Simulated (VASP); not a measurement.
# Fe (P1) in VASP: a series of runs, part 2 of 2

VASP 6.6.1. Earlier steps stand in the parts before.

## Step 3: Single point, PBE

Contents of INCAR:

```
PREC = Accurate
ENCUT = 520
EDIFF = 1E-6
ISMEAR = -1
SIGMA = 0.36
LREAL = Auto
LASPH = T
NELM = 100
ALGO = Normal
ISIF = 2
LWAVE = F
LCHARG = T
GGA = PE
LELF = T
LVHAR = T
NBANDS = 78
```

Contents of KPOINTS:

```
regular mesh
0
Gamma
  2 2 2
```

Contents of POSCAR:

```
Fe
1.0
    6.0137380000      0.0000000000      0.0000000000
    0.0000000000      6.0137380000      0.0000000000
    0.0000000000      0.0000000000      6.0137380000
Fe
16
Direct
   -0.0801165598      0.1081024814     -0.0453295438
    0.5169164337      0.0446145143      0.0115901291
    0.0075992669      0.4993400112      0.0703056901
   -0.0329744994      0.2188821661      0.5714249606
    0.3505141062      0.2615511351      0.3648479531
    0.4808157589      0.4720026047      0.1052589920
    0.4206701389      0.0180919089      0.5969165933
    0.7820260876      0.2359929881      0.2637294807
   -0.1781919997      0.5588870017      0.5726721051
    0.2895703138      0.7138488574      0.2143591889
    0.1738685656      0.4163633334      0.7525602213
    0.3966584510      0.6178519916      0.5230690130
    0.7623544624      0.7727639614      0.2650265110
    0.6648443946      0.2729084639      0.7552706819
    0.1583208314      0.8676467116      0.7338696830
    0.7727473329      0.7696544146      0.8719535171
```

Potentials or basis: VASP PAW PBE potentials, release 64 (Fe).

The run is started by

```
$ cat potpaw_PBE.64/Fe/POTCAR > POTCAR
$ mpirun -np 1 vasp_std > vasp.out
```

OUTCAR:

```text
PREC = Accurate
   ENCUT = 520
   EDIFF = 1E-6
   ISMEAR = -1
   LREAL = Auto
   LASPH = T
   NELM = 100
   ISIF = 2
   GGA = PE

 ion  position               nearest neighbor table
   1  0.920  0.108  0.955-   8 2.18  14 2.18  16 2.27   4 2.42  15 2.43   2 2.48   3 2.51  11 2.69
                            13 2.91
   2  0.517  0.045  0.012-  14 2.25  16 2.41   1 2.48   8 2.48   7 2.56   6 2.64  13 2.68   5 2.69
                            10 2.70  15 2.93
   3  0.008  0.499  0.070-  11 2.21  10 2.30   8 2.39  16 2.46  13 2.50   1 2.51   6 2.86   5 3.07
                            14 3.11
   4  0.967  0.219  0.571-  11 2.04  14 2.15   8 2.16   9 2.22   1 2.42  15 2.60   5 2.63   7 2.99

   5  0.351  0.262  0.365-   7 2.07   6 2.16  12 2.36   4 2.63   8 2.67   2 2.69  11 2.73  10 2.89
                            14 3.02   3 3.07
   6  0.481  0.472  0.105-  10 1.97   5 2.16   8 2.49   2 2.64  13 2.66  14 2.66  12 2.71  11 2.83
                             3 2.86  16 2.87
   7  0.421  0.018  0.597-  15 2.00   5 2.07  14 2.33  12 2.45   2 2.56  11 2.97   4 2.99  10 3.04
                            16 3.07
   8  0.782  0.236  0.264-   4 2.16   1 2.18   3 2.39   2 2.48   6 2.49   5 2.67   9 2.70  13 2.79
                            14 3.05
   9  0.822  0.559  0.573-  16 2.22   4 2.22  14 2.25  13 2.28  11 2.53  12 2.60   8 2.70  15 2.91

  10  0.290  0.714  0.214-   6 1.97  12 2.05   3 2.30   2 2.70  13 2.88   5 2.89   7 3.04
  11  0.174  0.416  0.753-   4 2.04   3 2.21  12 2.27   9 2.53   1 2.69  15 2.72   5 2.73   6 2.83
                             7 2.97  14 3.08
  12  0.397  0.618  0.523-  10 2.05  11 2.27   5 2.36  15 2.43   7 2.45   9 2.60   6 2.71  13 2.85
                            14 2.98
  13  0.762  0.773  0.265-   9 2.28  16 2.36   3 2.50   6 2.66   2 2.68   8 2.79  12 2.85  10 2.88
                             1 2.91
  14  0.665  0.273  0.755-   4 2.15   1 2.18   2 2.25   9 2.25   7 2.33   6 2.66  12 2.98   5 3.02
                             8 3.05  11 3.08   3 3.11
  15  0.158  0.868  0.734-   7 2.00   1 2.43  12 2.43  16 2.53   4 2.60  11 2.72   9 2.91   2 2.93

  16  0.773  0.770  0.872-   9 2.22   1 2.27  13 2.36   2 2.41   3 2.46  15 2.53   6 2.87   7 3.07

  LATTYP: Found a simple cubic cell.
 ALAT       =     6.0137380000

  Lattice vectors:

 A1 = (   6.0137380000,   0.0000000000,   0.0000000000)
 A2 = (   0.0000000000,   6.0137380000,   0.0000000000)
[... 168 lines left out ...]
   LEPSILON=     F    determine dielectric tensor
   LRPA    =     F    only Hartree local field effects (RPA)
 non-spin polarized calculation
  energy-cutoff  :      520.00
  volume of cell :      217.49
 maximum number of plane-waves:      5904
 NGX is ok and might be reduce to    48
   NGX = 23   NGY = 23   NGZ = 23

 number of electron     128.0000010 magnetization

 Free energy of the ion-electron system (eV)
  ---------------------------------------------------
  ext. energy  EPLUGINS =         0.00000000
  ---------------------------------------------------
  free energy    TOTEN  =      -121.83152771 eV

  energy without entropy =     -109.40074373  energy(sigma->0) =     -115.61613572

 E-fermi :   4.3405     XC(G=0): -11.9667

 val. band max:        4.3247433567   @ k =   0.5000   0.5000   0.5000
 cond. band min:       4.3507260554   @ k =   0.0000   0.5000   0.5000
 fundamental gap:      0.0259826987
 Fermi energy:         4.3404973269

 k-point     1 :       0.0000    0.0000    0.0000
  band No.  band energies     occupation
      1      -3.1693      2.00000
      2      -0.1812      1.99999
      3      -0.0327      1.99999
      4       0.0372      1.99999
      5       0.2507      1.99998
      6       0.3640      1.99997
[... 621 lines left out ...]
     75       4.8214      0.41641
     76       4.8559      0.38570
 [bands above 76 left out]

------------------------ aborting loop because EDIFF is reached ----------------------------------------

  FORCE on cell =-STRESS in cart. coord.  units (eV):
  Direction    XX          YY          ZZ          XY          YZ          ZX
  --------------------------------------------------------------------------------------
  -------------------------------------------------------------------------------------
  Total      -13.9089465     -9.9121513     -7.0177368      0.8698418     -1.8690888     -3.8581123
  in kB     -102.4640004    -73.0205324    -51.6980484      6.4079239    -13.7691462    -28.4218237
  external PRESSURE =     -75.7275271 kB  Pullay stress =       0.0000000 kB

 VOLUME and BASIS-vectors are now :
 -----------------------------------------------------------------------------
  energy-cutoff  :      520.00
  volume of cell :      217.49
      direct lattice vectors                 reciprocal lattice vectors
     6.013738000  0.000000000  0.000000000     0.166285927  0.000000000  0.000000000
     0.000000000  6.013738000  0.000000000     0.000000000  0.166285927  0.000000000
     0.000000000  0.000000000  6.013738000     0.000000000  0.000000000  0.166285927

 POSITION                                       TOTAL-FORCE (eV/Angst)
 -----------------------------------------------------------------------------------
      5.53194      0.65010      5.74114         0.898590     -0.651890      0.418096
      3.10860      0.26830      0.06970        -0.951254     -0.582525      0.875657
      0.04570      3.00290      0.42280        -0.564537      0.286719      0.354119
      5.81544      1.31630      3.43640         1.141459     -2.679760     -1.239930
      2.10790      1.57290      2.19410        -0.968071      0.062159     -0.280047
      2.89150      2.83850      0.63300         2.141333     -0.924841     -1.939906
[... 8 lines left out ...]
      0.95210      5.21780      4.41330        -1.337070     -1.388853      1.165739
      4.64710      4.62850      5.24370        -0.469952     -0.437090     -0.026928
 -----------------------------------------------------------------------------------
    total drift:                                0.000760     -0.003726     -0.001182

  FREE ENERGIE OF THE ION-ELECTRON SYSTEM (eV)
  ---------------------------------------------------
  free  energy   TOTEN  =      -121.8315277051 eV

  energy  without entropy=     -109.4007437299  energy(sigma->0) =     -115.61613572
```

OSZICAR:

```text
N       E                     dE             d eps       ncg     rms          rms(c)
DAV:   1     0.112250849393E+04    0.11225E+04   -0.52975E+04  1248   0.205E+03
DAV:   2     0.144212540039E+01   -0.11211E+04   -0.10931E+04  1248   0.450E+02
DAV:   3    -0.116225307266E+03   -0.11767E+03   -0.10372E+03  1498   0.181E+02
DAV:   4    -0.137753483202E+03   -0.21528E+02   -0.20257E+02  2208   0.597E+01
[... lines left out ...]
DAV:  91    -0.121831521864E+03   -0.12150E-05   -0.26645E-05   696   0.704E-03    0.469E-02
DAV:  92    -0.121831523328E+03   -0.14641E-05   -0.23457E-05   696   0.495E-03    0.458E-02
DAV:  93    -0.121831525085E+03   -0.17567E-05   -0.22913E-05   696   0.401E-03    0.458E-02
DAV:  94    -0.121831526779E+03   -0.16938E-05   -0.17705E-05   696   0.275E-03    0.457E-02
DAV:  95    -0.121831527705E+03   -0.92618E-06   -0.96334E-06   696   0.229E-03
   1 F= -.12183153E+03 E0= -.11561614E+03  d E =-.124308E+02
```

Run time: 28 min. Hardware: 1 thread of AMD EPYC 7R43 (Zen 3), shared host; peak memory 0.32 GiB.

Results:

```yaml
Free_energy: -121.8315 eV
Pressure: -7.6 GPa
Largest_force: 3.326 eV/Å
Band_gap_on_the_k_mesh: zero (bands 64 and 65 overlap by 0.09 eV)
```

Forces in eV/Å, atoms in the order of the input:
```
Fe   0.899 -0.652  0.418
Fe  -0.951 -0.583  0.876
Fe  -0.565  0.287  0.354
Fe   1.141 -2.680 -1.240
Fe  -0.968  0.062 -0.280
Fe   2.141 -0.925 -1.940
Fe   1.936 -0.332 -0.250
Fe  -0.974  0.362  0.412
Fe   0.397  1.472 -0.828
Fe  -1.723  2.777 -0.619
Fe   1.606  0.767  0.717
Fe   1.613 -0.228  1.452
Fe  -0.598  0.422 -0.160
Fe  -2.147  1.075 -0.051
Fe  -1.337 -1.389  1.166
Fe  -0.470 -0.437 -0.027
```

Caveat: the k points lie up to 0.52 Å⁻¹ apart; the highest band isn't always empty, so the run may have too few bands; atoms lie so close that the PAW spheres overlap strongly, which falsifies energies and pressures; so wide a smearing shifts energies and pressures; the run has no spin polarisation; forces of over 1 eV/Å act on the atoms, so gaps and moduli don't describe the material at rest.

## Step 4: Single point, PBE

Contents of INCAR:

```
SYSTEM = Fe
ALGO = Normal
EDIFF = 1E-7
ENCUT = 520
GGA = PE
ISIF = 2
ISMEAR = -1
LASPH = .TRUE.
LCHARG = .FALSE.
LREAL = Auto
LWAVE = .FALSE.
NBANDS = 78
NELM = 100
PREC = Accurate
SIGMA = 0.36
```

Contents of KPOINTS:

```
k-points
0
G
  2 2 2
  0 0 0
```

Contents of POSCAR:

```
Fe
1.0
    6.0137380000      0.0000000000      0.0000000000
    0.0000000000      6.0137380000      0.0000000000
    0.0000000000      0.0000000000      6.0137380000
Fe
16
Direct
   -0.1215217557      0.1992105409      0.0032758328
    0.3622206355      0.0559219574     -0.0039742337
    0.0898442865      0.4652015103      0.1509543648
   -0.0337061575      0.2590568462      0.5352078857
    0.2466352874      0.2415801952      0.3746421943
    0.4354529579      0.4000839411      0.0612929928
    0.3725303630      0.0164789354      0.6089058087
    0.6575444424      0.1842281789      0.3209650969
   -0.1724052494      0.5809531443      0.5247817580
    0.1716569628      0.7995359957      0.2451054569
    0.1956187649      0.3986705108      0.7586961720
    0.4066023495      0.7003963259      0.4922728592
    0.7943977606      0.6459709419      0.1461487015
    0.5430399529      0.3476539883      0.6915998003
    0.1933905335      0.7052685035      0.8203383653
    0.7526101071      0.8629574484      0.8526809781
```

The run is started by

```
$ cat potpaw_PBE.64/Fe/POTCAR > POTCAR
$ mpirun -np 1 vasp_std > vasp.out
```

It took 26 min on 1 thread of AMD EPYC 7R43 (Zen 3), shared host; peak memory 0.32 GiB.

Results (log left out):

| Quantity | Value |
| --- | --- |
| Free energy | -120.2469 eV |
| Pressure | -3.3 GPa |
| Largest force | 4.158 eV/Å |
| Band gap on the k mesh | zero (bands 64 and 65 overlap by 0.01 eV) |

Forces on the atoms (eV/Å):
```
Fe  -0.693 -0.418 -0.761
Fe   0.194 -0.832  0.191
Fe  -0.493 -0.424 -0.222
Fe  -3.557 -1.966  0.782
Fe   3.096 -0.349 -1.716
Fe   2.249  1.640  0.585
Fe   0.290 -0.441  1.389
Fe  -0.392 -0.118 -0.150
Fe  -0.284  1.284  0.143
Fe  -0.208  2.133 -0.369
Fe  -0.516 -2.638  0.532
Fe   1.480 -2.202 -0.395
Fe  -1.961  0.349 -0.345
Fe   2.153 -0.018 -0.343
Fe  -1.010  3.903  1.020
Fe  -0.349  0.097 -0.340
```

Stress tensor (GPa, compression positive):
```
-3.64 -1.44  0.94
-1.44  0.22  1.16
 0.94  1.16 -6.52
```

Levels at points of the mesh, in eV from the Fermi level:
```tsv
k point	band 62	band 63	band 64	band 65	band 66	band 67
(0.00, 0.00, 0.00)	-0.14	-0.03	-0.02	0.03	0.08	0.14
(0.50, 0.00, 0.00)	-0.08	-0.05	0.01	0.04	0.09	0.13
(0.00, 0.50, 0.00)	-0.18	-0.12	-0.05	0.00	0.14	0.18
(0.00, 0.00, 0.50)	-0.20	-0.12	-0.06	0.05	0.09	0.17
(0.50, 0.50, 0.00)	-0.12	-0.05	-0.01	0.04	0.10	0.15
(0.00, 0.50, 0.50)	-0.17	-0.09	-0.02	0.08	0.11	0.15
(0.50, 0.00, 0.50)	-0.18	-0.11	-0.04	0.03	0.12	0.13
(0.50, 0.50, 0.50)	-0.18	-0.14	-0.03	0.02	0.05	0.11
```

Caveat: the k points lie up to 0.52 Å⁻¹ apart; the highest band isn't always empty, so the run may have too few bands; atoms lie so close that the PAW spheres overlap strongly, which falsifies energies and pressures; so wide a smearing shifts energies and pressures; the run has no spin polarisation; forces of over 1 eV/Å act on the atoms, so gaps and moduli don't describe the material at rest. Spin polarisation is off, so any magnetic state and its effect on volume and gap are missing.

## Step 5: Summary

```csv
cell,gap on the mesh (eV),pressure (GPa),largest force (eV/Å)
"as given, atomic positions A",none,-13.1,3.85
"as given, atomic positions B",none,-7.6,3.33
"as given, atomic positions C",none,-3.3,4.16
```

Alike in all rows: task single point; level PBE; potentials or basis VASP PAW PBE potentials, release 64 (Fe); no spin polarisation; k mesh 2 × 2 × 2; cutoff (eV) 520; smearing fermi-dirac 0.36 eV.

Caveats: all runs use coarse meshes; the highest band isn't always empty, so the run may have too few bands; atoms lie so close that the PAW spheres overlap strongly, which falsifies energies and pressures; so wide a smearing shifts energies and pressures; the run has no spin polarisation; forces of over 1 eV/Å act on the atoms, so gaps and moduli don't describe the material at rest.

Total energies depend on the potentials used, so only differences within one code and one set of settings carry meaning.

The gap in the log of VASP goes by the Fermi energy; the results here count the filled bands.

Checking the settings:

The output of the VASP runs behind these results holds a warning:

```
Your highest band is occupied at some k-points! Unless you are
performing a calculation for an insulator or semiconductor, without
unoccupied bands, you have included TOO FEW BANDS!! Please increase
the parameter NBANDS in file INCAR to ensure that the highest band
is unoccupied at all k-points. It is always recommended to include
a few unoccupied bands to accelerate the convergence of
molecular-dynamics runs (even for insulators or semiconductors),
since the presence of unoccupied bands improves wavefunction
prediction and helps to suppress 'band-crossings'.
```

With so few bands the highest one wasn't always empty. A run without an empty band can't tell whether further states should be occupied, and if they should, its results are off.

Each run in the table below was done again with the change shown and all else as before. The warning no longer appears.

| run | change | quantity | first run | second run |
| --- | --- | --- | --- | --- |
| step 3: Fe, PBE, 2×2×2 mesh, EDIFF 1e-06, LELF .TRUE., LVHAR .TRUE. | NBANDS 78 → 110 | energy per atom, σ → 0 (eV) | -7.2260 | -7.2044 |
| step 4: Fe, PBE, 2×2×2 mesh, EDIFF 1e-07 | NBANDS 78 → 110 | energy per atom, σ → 0 (eV) | -7.1215 | -7.1007 |
| Fe, PBE, 2×2×2 mesh, EDIFF 1e-07, LELF .TRUE., LVHAR .TRUE.; its input isn't in this part, but step 5 uses its results | NBANDS 78 → 110 | pressure (GPa) | -13.05 | -11.72 |

As far as this setting goes, the second runs' values are the better ones. The other settings and the input cells are as before, and weren't tested. What the text above works out from the first values needs another look.

All runs used VASP 6.6.1, the later ones in a build with local bug fixes that don't change this comparison. The second runs took 9.4 min to 13 min each on one core of an Intel Xeon, on a shared host.
